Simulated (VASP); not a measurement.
Wanted: the native input for a VASP 6.6.1 run.

```
Task                   : single point
Functional             : PBE
Potentials or basis    : VASP PAW PBE potentials, release 64 (Ru_pv, B)
Cutoff                 : 420 eV
k mesh                 : 4 × 4 × 2
Occupations            : fermi-dirac, width 0.5 eV
Spin                   : no spin polarisation
Dipole correction      : no
Further INCAR settings : ALGO = Normal; EDIFF = 1e-06; NBANDS = 128
```

The structure of BRu16 (a cell with a defect) lies in POSCAR:

```
BRu16
1.0
    5.4830553700      0.0000000600      0.0000000000
   -2.7415277300      4.7484652100      0.0000000000
    0.0000000000      0.0000000000      8.7086425000
Ru B
16 1
Direct
    0.1647857410      0.3339040974      0.1241612571
    0.3151455155      0.1303755958      0.3823332971
    0.1664722826      0.3347464749      0.6249468847
    0.3364540547      0.1729106024      0.8740921447
    0.1676783665      0.8353385388      0.1144444728
    0.3151770297      0.6878096051      0.3823218142
    0.1676986107      0.8353385388      0.6369936531
    0.3364763088      0.6665423121      0.8740888146
    0.6690916743      0.3339173585      0.1241678023
    0.8343395818      0.1686862838      0.3746454169
    0.6682553359      0.3347717398      0.6249319570
    0.8343436008      0.1687231378      0.8722384689
    0.6691212754      0.8382687424      0.1241354206
    0.8727926144      0.6879570141      0.3823564924
    0.6682849014      0.8365810392      0.6249670945
    0.8300821296      0.6665547309      0.8740869774
    0.5011601781      0.5019941949      0.3105996141
```

One way to write it, as run:

INCAR

```
PREC     = Accurate       # precision mode
ENCUT    = 420            # plane-wave cutoff, eV
EDIFF    = 1E-6           # SCF threshold, eV
ISMEAR   = -1             # smearing method
SIGMA    = 0.5            # smearing width, eV
LREAL    = F              # projectors in reciprocal space
LASPH    = T              # aspherical terms in the spheres
NELM     = 120            # most SCF steps
ALGO     = Normal         # electronic algorithm
ISIF     = 2              # what is computed and relaxed
LWAVE    = F              # write WAVECAR
LCHARG   = F              # write CHGCAR
GGA      = PE             # functional
NBANDS   = 128            # bands
GGA_COMPAT= F
```

KPOINTS

```
regular mesh
0
Gamma
  4 4 2
```

Potentials or basis: VASP PAW PBE potentials, release 64 (Ru_pv, B).

Launch:

```console
$ cat potpaw_PBE.64/Ru_pv/POTCAR potpaw_PBE.64/B/POTCAR > POTCAR
$ mpirun -np 1 vasp_std > vasp.out
```

Results of the run:

```yaml
Pressure: 11.8 GPa
Largest_force: 4.084 eV/Å
Band_gap_on_the_k_mesh: zero (an odd number of electrons rules out a gap without spin polarisation)
```

Caveat: the k points lie up to 0.36 Å⁻¹ apart, too coarse for converged energies and pressures of a metal; the highest band isn't always empty, so the run may have too few bands; so wide a smearing shifts energies and pressures.

Run time: 56 min on 1 thread of Intel Xeon 8259CL, with other jobs on the host, peak memory 0.46 GiB.

A closer look at the VASP input:

There is a warning in the output of the VASP run above:

```
Your highest band is occupied at some k-points! Unless you are
performing a calculation for an insulator or semiconductor, without
unoccupied bands, you have included TOO FEW BANDS!! Please increase
the parameter NBANDS in file INCAR to ensure that the highest band
is unoccupied at all k-points. It is always recommended to include
a few unoccupied bands to accelerate the convergence of
molecular-dynamics runs (even for insulators or semiconductors),
since the presence of unoccupied bands improves wavefunction
prediction and helps to suppress 'band-crossings'.
```

With 128 bands the highest one wasn't always empty. A run without an empty band can't tell whether further states should be occupied, and if they should, its results are off.

The run was repeated with this line in the INCAR, and nothing else changed:

```
NBANDS = 180
```

The warning no longer appears.

|  | first run | second run |
| --- | --- | --- |
| energy per atom, σ → 0 (eV) | -8.9461 | -8.9304 |
| pressure (GPa) | 11.75 | 12.62 |
| largest force on an atom (eV/Å) | 4.084 | 4.106 |

With the change the energy per atom rises by 0.0157 eV and the pressure rises by 0.87 GPa. As far as this setting goes, the second run's values are the better ones. The other settings and the input cell are as before, and weren't tested.

Both runs used VASP 6.6.1, the later one in a build with local bug fixes that don't change this comparison. The second took 19 min on one core of an Intel Xeon Platinum 8375C, on a shared host.
